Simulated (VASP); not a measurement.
# CuI (Marshite): GW quasiparticle gap, part 3 of 3

Aim: the quasiparticle gap of CuI (Marshite), and what it costs to get it. The cell is of the zinc-blende type, one of the forms listed for this formula. The start is a cell from a database of measured crystal structures.

VASP 6.6.1, plane waves and PAW; the level of theory is named at each step.

So far, quasiparticle gap on the mesh (eV): step 4 (G0W0, ENCUTGW 100, bands in the sums 128) 2.27; step 6 (G0W0, ENCUTGW 140, bands in the sums 216) 2.18.

The database entry behind the starting cell differs from later determinations by our own check (about 0.15 % long (mineral sample)), so it need not match the best structure at ambient conditions.

### Step 8. G0W0, ENCUTGW 180, bands in the sums 312

This step: G0W0 on PBE; plane waves and PAW (Cu_GW, I_GW) (VASP 6.6.1).

ENCUTGW rises to 180 eV and the bands with it, to about the number of plane waves under that cutoff.

File INCAR:

```
SYSTEM = CuI
PREC = Accurate
ENCUT = 440
ISMEAR = 0
SIGMA = 0.01
LREAL = .FALSE.
GGA = PE
NBANDS = 312
LASPH = .TRUE.
ALGO = EVGW0
NELMGW = 1
ENCUTGW = 180
NOMEGA = 48
PRECFOCK = Fast
NBANDSGW = 24
LWAVE = .FALSE.
LCHARG = .FALSE.
```

File POSCAR:

```
CuI
1.0
    0.0000000000      3.0315000000      3.0315000000
    3.0315000000      0.0000000000      3.0315000000
    3.0315000000      3.0315000000      0.0000000000
Cu I
1 1
Direct
    0.2500000000      0.2500000000      0.2500000000
    0.0000000000      0.0000000000      0.0000000000
```

File KPOINTS:

```
Automatic mesh
0
Gamma
6 6 6
0 0 0
```

Potentials, in the order of the species: Cu_GW and I_GW (PBE family, release 64).

Run with:

```bash
$ mpirun -np 8 vasp_std
```

Log:

```text
[banner, memory and clock lines left out]
running    8 mpi-ranks, on    1 nodes
[...]
[... a notice as in an earlier step ...]

|                                                                             |
|           W    W    AA    RRRRR   N    N  II  N    N   GGGG   !!!           |
|           W    W   A  A   R    R  NN   N  II  NN   N  G    G  !!!           |
|           W    W  A    A  R    R  N N  N  II  N N  N  G       !!!           |
|           W WW W  AAAAAA  RRRRR   N  N N  II  N  N N  G  GGG   !            |
|           WW  WW  A    A  R   R   N   NN  II  N   NN  G    G                |
|           W    W  A    A  R    R  N    N  II  N    N   GGGG   !!!           |
|                                                                             |
|     The default for ENCUTGWSOFT is different in this version of VASP.       |
|     please manually set ENCUTGWSOFT =180 in the INCAR file.                 |
|                                                                             |

[...]
total number of BLAS operations      23420.15 Gflops
NQ=  12   -0.3333    0.3333    0.0000,
|.........|.........|.........|.........|.........|.........|.........|.........
 performed      34617000 updates of chi_q(r,r)
 total number of BLAS operations      25898.64 Gflops
NQ=  13    0.5000    0.5000    0.0000,
|.........|.........|.........|.........|.........|.........|.........|.........
 performed      36483000 updates of chi_q(r,r)
 total number of BLAS operations      27260.84 Gflops
NQ=  14    0.5000    0.3333    0.1667,
|.........|.........|.........|.........|.........|.........|.........|.........
 performed      40656000 updates of chi_q(r,r)
 total number of BLAS operations      30366.58 Gflops
NQ=  15   -0.3333    0.3333    0.1667,
|.........|.........|.........|.........|.........|.........|.........|.........
 performed      44589000 updates of chi_q(r,r)
 total number of BLAS operations      33274.84 Gflops
NQ=  16   -0.3333    0.5000    0.1667,
|.........|.........|.........|.........|.........|.........|.........|.........
 performed      47848000 updates of chi_q(r,r)
 total number of BLAS operations      35684.84 Gflops
 resolving degeneracies of screened two electron integrals

 calculate QP shifts <psi_nk| G(iteration)W_0 |psi_nk>: iteration 1
 entering main loop
[key lines of the parts left out:]
E-fermi :   4.5210
```

Elapsed: 6.2 min, on 8 MPI ranks of Intel Xeon 6975P-C (Granite Rapids), shared host; peak memory 4.2 GiB; 40 min of CPU time.

From OUTCAR (step 8):

```text
 QP shifts <psi_nk| G(iteration)W_0 |psi_nk>: iteration 1
 for sc-GW calculations column KS-energies equals QP-energies in previous step
 and V_xc(KS)=  KS-energies - (<T + V_ion + V_H > + <T+V_H+V_ion>^1  + <V_x>^1)
 k-point   1 :       0.0000    0.0000    0.0000
  band No.  KS-energies  QP-energies   sigma(KS)   V_xc(KS)     V^pw_x(r,r')   Z            occupation Imag(sigma)
    ...
      6       2.1170       1.3468     -20.0928     -18.8732     -28.3566       0.6315       2.0000       0.0410
      7       3.9648       3.1657     -18.1313     -17.0007     -22.9810       0.7068       2.0000      -0.0256
      8       3.9648       3.1657     -18.1313     -17.0007     -22.9810       0.7068       2.0000      -0.0256
      9       3.9648       3.1657     -18.1313     -17.0007     -22.9810       0.7068       2.0000      -0.0256
     10       5.0771       5.2863      -9.0543      -9.3204      -5.1192       0.7860       0.0000      -0.1483
     11       8.8508       8.9985      -9.0824      -9.2746      -4.8207       0.7684       0.0000      -0.1228
     12       8.8508       8.9985      -9.0824      -9.2746      -4.8207       0.7684       0.0000      -0.1228
     13       8.8508       8.9985      -9.0824      -9.2746      -4.8207       0.7684       0.0000      -0.1228
    ...

[... 1 part as in an earlier step ...]

[... 2 further parts left out ...]
[key lines of the parts left out:]
E-fermi :   4.5210
```

The gap is now 2.121 eV, -57 meV against the GW run before. Spin-orbit coupling is left out.

### Step 9. Empty bands

This step: PBE; plane waves and PAW (Cu_GW, I_GW) (VASP 6.6.1).

The empty bands are made again, for the run that follows.

File INCAR:

```
SYSTEM = CuI
PREC = Accurate
ENCUT = 440
ISMEAR = 0
SIGMA = 0.01
LREAL = .FALSE.
GGA = PE
NBANDS = 416
LASPH = .TRUE.
ALGO = Exact
NELM = 1
LWAVE = .TRUE.
LCHARG = .FALSE.
LOPTICS = .TRUE.
NEDOS = 1000
CSHIFT = 0.1
```

POSCAR is that of step 8.

KPOINTS is that of step 8.

Run with:

```bash
$ mpirun -np 8 vasp_std
```

Log:

```text
[banner, memory and clock lines left out]
running    8 mpi-ranks, on    1 nodes
[...]
[... a notice as in an earlier step ...]

 LDA part: xc-table for (Slater+PW92), standard interpolation
 found WAVECAR, reading the header
  number of bands has changed, file:    15 present:   416
  trying to continue reading WAVECAR, but it might fail
 POSCAR, INCAR and KPOINTS ok, starting setup
[...]
reading WAVECAR
 random initialization beyond band           15
 the WAVECAR file was read successfully
 initial charge from wavefunction
 entering main loop
       N       E                     dE             d eps       ncg     rms          rms(c)
[... 1 cycle as in an earlier step ...]
   1 F= -.55753589E+01 E0= -.55753589E+01  d E =-.249069-119
 writing wavefunctions
 optical routines
 imaginary and real dielectric function
 recalculating local potential from charge density
 direction            1
 direction            2
 direction            3
```

It took 9.2 s on 8 MPI ranks; peak memory 1.7 GiB; 60 s of CPU time.

Parts of OUTCAR (step 9):

```text
  Total        0.0086614      0.0086614      0.0086614      0.0000000     -0.0000000      0.0000000
  in kB        0.2490545      0.2490545      0.2490545      0.0000000     -0.0000000      0.0000000
  external PRESSURE =       0.2490545 kB  Pullay stress =       0.0000000 kB

 POSITION                                       TOTAL-FORCE (eV/Angst)
 -----------------------------------------------------------------------------------
      1.51575      1.51575      1.51575        -0.000000     -0.000000     -0.000000
      0.00000      0.00000      0.00000         0.000000      0.000000      0.000000
 -----------------------------------------------------------------------------------
    total drift:                                0.000002      0.000002      0.000002

[... 3 parts as in an earlier step ...]

[... 2 further parts left out ...]
[key lines of the parts left out:]
E-fermi :   4.1279
```

WAVECAR now holds 416 bands for 18 electrons.

### Step 10. G0W0, ENCUTGW 220, bands in the sums 416

This step: G0W0 on PBE; plane waves and PAW (Cu_GW, I_GW) (VASP 6.6.1).

ENCUTGW rises to 220 eV and the bands with it, to about the number of plane waves under that cutoff.

File INCAR:

```
SYSTEM = CuI
PREC = Accurate
ENCUT = 440
ISMEAR = 0
SIGMA = 0.01
LREAL = .FALSE.
GGA = PE
NBANDS = 416
LASPH = .TRUE.
ALGO = EVGW0
NELMGW = 1
ENCUTGW = 220
NOMEGA = 48
PRECFOCK = Fast
NBANDSGW = 24
LWAVE = .FALSE.
LCHARG = .FALSE.
```

POSCAR is that of step 9.

KPOINTS is that of step 9.

Run with:

```bash
$ mpirun -np 8 vasp_std
```

Log:

```text
[banner, memory and clock lines left out]
running    8 mpi-ranks, on    1 nodes
[...]
[... a notice as in an earlier step ...]

|                                                                             |
|           W    W    AA    RRRRR   N    N  II  N    N   GGGG   !!!           |
|           W    W   A  A   R    R  NN   N  II  NN   N  G    G  !!!           |
|           W    W  A    A  R    R  N N  N  II  N N  N  G       !!!           |
|           W WW W  AAAAAA  RRRRR   N  N N  II  N  N N  G  GGG   !            |
|           WW  WW  A    A  R   R   N   NN  II  N   NN  G    G                |
|           W    W  A    A  R    R  N    N  II  N    N   GGGG   !!!           |
|                                                                             |
|     The default for ENCUTGWSOFT is different in this version of VASP.       |
|     please manually set ENCUTGWSOFT =220 in the INCAR file.                 |
|                                                                             |

[...]
total number of BLAS operations      56986.35 Gflops
NQ=  12   -0.3333    0.3333    0.0000,
|.........|.........|.........|.........|.........|.........|.........|.........
 performed      46297000 updates of chi_q(r,r)
 total number of BLAS operations      62622.59 Gflops
NQ=  13    0.5000    0.5000    0.0000,
|.........|.........|.........|.........|.........|.........|.........|.........
 performed      48797000 updates of chi_q(r,r)
 total number of BLAS operations      66018.75 Gflops
NQ=  14    0.5000    0.3333    0.1667,
|.........|.........|.........|.........|.........|.........|.........|.........
 performed      54373000 updates of chi_q(r,r)
 total number of BLAS operations      73627.52 Gflops
NQ=  15   -0.3333    0.3333    0.1667,
|.........|.........|.........|.........|.........|.........|.........|.........
 performed      59629000 updates of chi_q(r,r)
 total number of BLAS operations      80904.91 Gflops
NQ=  16   -0.3333    0.5000    0.1667,
|.........|.........|.........|.........|.........|.........|.........|.........
 performed      63986000 updates of chi_q(r,r)
 total number of BLAS operations      86996.44 Gflops
 resolving degeneracies of screened two electron integrals

 calculate QP shifts <psi_nk| G(iteration)W_0 |psi_nk>: iteration 1
 entering main loop
[key lines of the parts left out:]
E-fermi :   4.5210
```

The job ended after 9.8 min (8 MPI ranks; peak memory 5.4 GiB; 63 min of CPU time).

OUTCAR, selected parts (step 10):

```text
 QP shifts <psi_nk| G(iteration)W_0 |psi_nk>: iteration 1
 for sc-GW calculations column KS-energies equals QP-energies in previous step
 and V_xc(KS)=  KS-energies - (<T + V_ion + V_H > + <T+V_H+V_ion>^1  + <V_x>^1)
 k-point   1 :       0.0000    0.0000    0.0000
  band No.  KS-energies  QP-energies   sigma(KS)   V_xc(KS)     V^pw_x(r,r')   Z            occupation Imag(sigma)
    ...
      6       2.1170       1.3228     -20.1322     -18.8732     -28.3566       0.6309       2.0000      -0.0031
      7       3.9648       3.1295     -18.1840     -17.0007     -22.9810       0.7060       2.0000      -0.0495
      8       3.9648       3.1295     -18.1840     -17.0007     -22.9810       0.7060       2.0000      -0.0495
      9       3.9648       3.1295     -18.1840     -17.0007     -22.9810       0.7060       2.0000      -0.0495
     10       5.0771       5.2398      -9.1133      -9.3204      -5.1192       0.7858       0.0000      -0.1297
     11       8.8508       8.9741      -9.1142      -9.2746      -4.8207       0.7683       0.0000      -0.1429
     12       8.8508       8.9741      -9.1142      -9.2746      -4.8207       0.7683       0.0000      -0.1429
     13       8.8508       8.9741      -9.1142      -9.2746      -4.8207       0.7683       0.0000      -0.1429
    ...

[... 1 part as in an earlier step ...]

[... 2 further parts left out ...]
[key lines of the parts left out:]
E-fermi :   4.5210
```

The gap is now 2.110 eV, -10 meV against the GW run before. Spin-orbit coupling is left out.

### Step 11. Summary

This step: GW series: G0W0 on PBE; plane waves and PAW (VASP 6.6.1).

Derived from the runs above.

Numbers from this step:

```
gap extrapolated to a complete basis        : 2.032 eV
direct gap extrapolated to a complete basis : 2.032 eV
```

Cost is wall time times ranks on a shared host, with the step that makes the empty bands. GW runs:

```
level  bands  ENCUTGW (eV)  NOMEGA  k mesh  starting gap (eV)  quasiparticle gap (eV)  direct gap (eV)  cost (core minutes)
 G0W0    128           100      48   6x6x6              1.112                   2.275            2.275                19.52
 G0W0    216           140      48   6x6x6              1.112                   2.178            2.178                   32
 G0W0    312           180      48   6x6x6              1.112                   2.121            2.121                50.88
 G0W0    416           220      48   6x6x6              1.112                    2.11             2.11                79.24
```

### Step 12. Results

| Quantity | Value |
| --- | --- |
| G0W0 on PBE, 416 bands, ENCUTGW 220 eV, NOMEGA 48, mesh 6×6×6 | 1.112 → 2.110 eV |
| G0W0 on PBE, 128 bands, ENCUTGW 100 eV, NOMEGA 48, mesh 6×6×6 | 1.112 → 2.275 eV |
| gap at a complete basis (linear in ENCUTGW^-3/2) | 2.03 eV |

In words: G0W0 gives a quasiparticle gap of 2.110 eV on the mesh, 1.00 eV over the PBE gap on the same mesh. On mesh and path the starting valence top lies at Γ and the conduction bottom at Γ, so the starting gap is direct. Both points lie on the GW mesh. The steps of the series move the gap by -97, -57, -10 meV; the last costs 1.6 times the one before. The last step lies within a tolerance of 30 meV, picked for this account, and the last two together move the gap by -67 meV. Extrapolated from the last three points to a complete basis, the gap is 2.03 eV, -78 meV from the dearest run. The extrapolation removes the error of the response basis alone, at this mesh, ENCUT and data set. In Cu_GW the d shell is in the valence without all the semicore s and p states of the same shell; those stay frozen in the core, and how far that moves the GW gap wasn't tested here. Spin-orbit coupling is left out; with Cu and I in the cell it can split or shift band edges, by an amount that depends on which atoms form them and isn't tested here. Not tabulated here, as repeats of values shown or as unfit to read for their mesh, reference level or band range: eps2 curves (empty bands); eps1 curves and static values (empty bands); gaps (empty bands).

### A fault in the set-up: too few frequencies

The main run discussed here is from an earlier part, so its input isn't shown above.

VASP gave no warning about it, but the frequency grid of the run of G0W0 on PBE for CuI with 216 bands and a gap of 2.178 eV is coarse. With NOMEGA = 48 and the range left to VASP, the grid reaches 181 eV, and near 10 eV its points lie 0.47 eV apart. Unless CSHIFT is set, fewer frequencies also mean a wider broadening of the response, and a wide broadening shifts the quasiparticle levels.

The rerun takes more frequencies, sets the end of the grid's dense part (OMEGAMAX), and fixes CSHIFT so that grid and broadening can be tested one at a time. After a fresh ground state and empty bands, the GW step runs with these changes:

```diff
-NOMEGA = 48
+NOMEGA = 384
+MAXMEM = 1400
+OMEGAMAX = 30
+CSHIFT = 0.2
```

MAXMEM only caps each rank's memory. Started by `mpirun -np 8 vasp_std`, it gives these band edges in OUTCAR:

```text
 k-point   1 :       0.0000    0.0000    0.0000
  band No.  KS-energies  QP-energies   sigma(KS)   V_xc(KS)     V^pw_x(r,r')   Z            occupation Imag(sigma)
    ...
      9       3.9649       3.2288     -18.0415     -17.0006     -22.9810       0.7072       2.0000       0.0437
     10       5.0771       5.3755      -8.9406      -9.3204      -5.1192       0.7856       0.0000      -0.0528
```

All runs of the test:

| run | NOMEGA | OMEGAMAX (eV) | CSHIFT (eV) | spacing near 10 eV (eV) | gap (eV) | wall time |
| --- | --- | --- | --- | --- | --- | --- |
| first run | 48 | default | default | 0.47 | 2.178 | 3.9 min |
| the same again | 48 | default | default | 0.47 | 2.178 | 5.7 min |
| test | 192 | 30 | 0.4 | 0.29 | 2.178 | 6 min |
| test | 192 | 30 | 0.2 | 0.29 | 2.145 | 8 min |
| rerun | 384 | 30 | 0.2 | 0.15 | 2.147 | 7.8 min |
| test | 384 | 30 | 0.1 | 0.15 | 2.135 | 7.7 min |

Doubling the grid from 192 to 384 points moves the gap by 2 meV. Halving the broadening from 0.4 to 0.2 eV moves it by 34 meV, and halving it again by 12 meV. That leaves about 0.03 eV of doubt from the frequency integration. Differences are taken before rounding. The first run was on 8 MPI ranks of Intel Xeon 6975P-C (Granite Rapids), shared host. The new runs used another build of VASP 6.6.1, on 8 MPI ranks of AMD EPYC (Zen 4) in a virtual machine, shared host.

Each of these GW runs was repeated in this way:

| run | first gap (eV) | rerun (eV) | change (eV) | NOMEGA | last doubling (eV) | wall time, on various hosts |
| --- | --- | --- | --- | --- | --- | --- |
| G0W0 on PBE, 128 bands, ENCUTGW 100 eV | 2.275 | 2.245 | -0.030 | 48 → 384 | +0.001 | 2.3 min (8 ranks) → 4 min (8 ranks) |
| G0W0 on PBE, 216 bands, ENCUTGW 140 eV | 2.178 | 2.147 | -0.031 | 48 → 384 | +0.002 | 3.9 min (8 ranks) → 7.8 min (8 ranks) |
| G0W0 on PBE, 312 bands, ENCUTGW 180 eV (step 8) | 2.121 | 2.099 | -0.022 | 48 → 384 | +0.001 | 6.2 min (8 ranks) → 9.2 min (13 ranks) |
| G0W0 on PBE, 416 bands, ENCUTGW 220 eV (step 10) | 2.110 | 2.097 | -0.013 | 48 → 384 | +0.013 | 9.8 min (8 ranks) → 22 min (16 ranks) |

The coarse grids put every gap too high, by 0.01 to 0.03 eV. The reruns' values replace them. Differences between these gaps change by up to 0.018 eV. The gap extrapolated in ENCUTGW^(-3/2) (from 3 runs) becomes 2.036 eV in place of 2.032 eV. Anything else that rests on VASP's first quasiparticle levels still carries the first grid's error. The reruns keep the bands, response cutoff and k mesh of the first, so they say nothing about convergence in those.

[Lines on the potential files, build, host, timing and source positions are cut from VASP's logs without a mark.]

[Logs are printed without paths, hosts, clocks, repeated set-up lines and the standing remarks that a program may print on its own settings, such as how far it seeks lower states.]

[Hosts, paths, dates, database ids (printed as entryN), source tags and the programs' standing remarks are cut or masked in the printed files.]

[Pressures printed for these runs are not shown converged in the cutoff: they can be off by several GPa and have the wrong sign.]
